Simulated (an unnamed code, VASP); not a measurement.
**SnTe5 in VASP and in the unnamed code**

```xyz
6
Lattice="3.7768 0.0000 0.0000 0.0000 3.7768 0.0000 0.0000 0.0000 12.0913" Properties=species:S:1:pos:R:3 pbc="T T T"
Sn    1.8884    1.8884    0.0000
Te    1.8884    1.8884    4.1445
Te    1.8884    1.8884    7.9468
Te    0.0000    0.0000    1.9244
Te    0.0000    0.0000   10.1669
Te    0.0000    0.0000    6.0457
```

Change from the starting cell: species swapped into the Hf5Pb type (P4/mmm, No. 123).

Alike in both runs: task relaxation of cell and atoms; functional PBE; k mesh 4 × 4 × 2; occupations gaussian, width 0.1 eV; no spin polarisation.

|  | VASP | unnamed code |
| --- | --- | --- |
| version | VASP 6.6.1 | unnamed code |
| potentials or method | VASP PAW PBE potentials, release 64 (Sn_d, Te), cutoff 600 eV | scalar-relativistic, plane waves, PAW |
| valence electrons in the cell | 44 | 94 |

```tsv
	VASP	unnamed code	unnamed code less VASP
gap on the k mesh at the Fermi level, each at its own relaxed structure (eV)	none	none	-
relaxed volume (Å³/atom)	29.09	29.10	+0.007
relaxed cell length with the largest relative difference (Å)	11.846	11.796	-0.0497
```

A gap of «none» marks a metal or a gap that the smearing closes. VASP's potentials hold 44 valence electrons a cell and the unnamed code's 94, so a difference there can come from the potentials and not from the codes.

The k mesh is coarse, so the values compare programs but aren't converged. Spin-orbit coupling is off throughout. Noted on VASP's run: too few bands were computed for a metal, which may touch its energy and stress.

Cost of the runs:

- unnamed code: 45 s of wall time on 1 thread of an Intel Xeon at 2.7 GHz, started by `dft run input.yaml --threads 1 --pin off --max-ram 2560MiB --backend cpu --events-out ev --progress --plain --runs-dir out`.

Each time is that of a single run on a shared host, so it is rough. The unnamed code's time covers its whole relaxation, of 4 steps. The unnamed code was a development build.

Follow-up:

The output of the VASP run above holds a warning:

```
Your highest band is occupied at some k-points! Unless you are
performing a calculation for an insulator or semiconductor, without
unoccupied bands, you have included TOO FEW BANDS!! Please increase
the parameter NBANDS in file INCAR to ensure that the highest band
is unoccupied at all k-points. It is always recommended to include
a few unoccupied bands to accelerate the convergence of
molecular-dynamics runs (even for insulators or semiconductors),
since the presence of unoccupied bands improves wavefunction
prediction and helps to suppress 'band-crossings'.
```

With 26 bands the highest one wasn't always empty. A run without an empty band can't tell whether further states should be occupied, and if they should, its results are off.

The run was repeated with this line in the INCAR, and nothing else changed:

```
NBANDS = 37
```

The warning no longer appears.

|  | first run | second run |
| --- | --- | --- |
| relaxed volume per atom (Å³) | 29.09 | 29.09 |
| relaxed length of the third cell vector (Å) | 11.846 | 11.845 |

Here the values hardly move, which could only be known by checking.

Both runs used VASP 6.6.1, the later one in a build with local bug fixes.
